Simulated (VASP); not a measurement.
Here is a VASP 6.6.1 calculation.

Contents of INCAR:

```
SYSTEM = KI
PREC = Accurate ; ENCUT = 520
EDIFF = 1E-8 ; ISMEAR = 0
SIGMA = 0.01 ; LREAL = .FALSE.
LASPH = .TRUE. ; NELM = 100
ALGO = Normal ; ISIF = 2
LWAVE = .FALSE. ; LCHARG = .FALSE.
LDIPOL = .TRUE. ; IDIPOL = 3
DIPOL = 0.5 0.5 0.294 ; GGA = PE
IBRION = 8 ; NSW = 1
```

KPOINTS

```
regular mesh
0
G
  6 6 1
  0 0 0
```

Contents of POSCAR:

```
KI
1.0
    4.8902226325      0.3102990086      0.0000000000
   -0.3114385447      4.8901501923      0.0000000000
    0.0000000000      0.0000000000     23.8000000000
K I
1 1
Direct
    0.0000000000      0.0000000000      0.2941176471
    0.5000000000      0.5000000000      0.2941176471
```

Potentials or basis: VASP PAW PBE potentials, release 64 (K_sv, I).

Command:

```bash
$ cat potpaw_PBE.64/K_sv/POTCAR potpaw_PBE.64/I/POTCAR > POTCAR
$ mpirun -np 1 vasp_std > vasp.out
```

Task: Estimate the highest phonon frequency at Γ, LO-TO splitting left out.

Result: 113 cm⁻¹.

Phonon frequencies in cm⁻¹ (negative: imaginary):
```tsv
q point	frequencies
(0.000, 0.000, 0.000)	-4 0 0 55 113 113
```

Checking the settings:

There is a fault in the input of the VASP run above. The input combines linear response with the dipole correction (LDIPOL). VASP 6.6.1 accepts that, but its response along the slab's normal is then wrong, which can show as a false mode. The response step should run without the correction, or use finite differences.

The run was repeated with LDIPOL, IDIPOL and DIPOL removed from the response step, and nothing else changed.

|  | first run | second run |
| --- | --- | --- |
| lowest mode of the calculated cell (cm⁻¹) | -4 | 0 |
| highest mode of the calculated cell (cm⁻¹) | 113 | 113 |

A negative frequency stands for an imaginary one. Here the changes are small in absolute terms, which could only be known by checking.

Both runs used VASP 6.6.1, the later one in a build with local bug fixes that don't change this comparison. The second took 26 min on one core of an Intel Xeon Platinum 8375C, on a shared host.
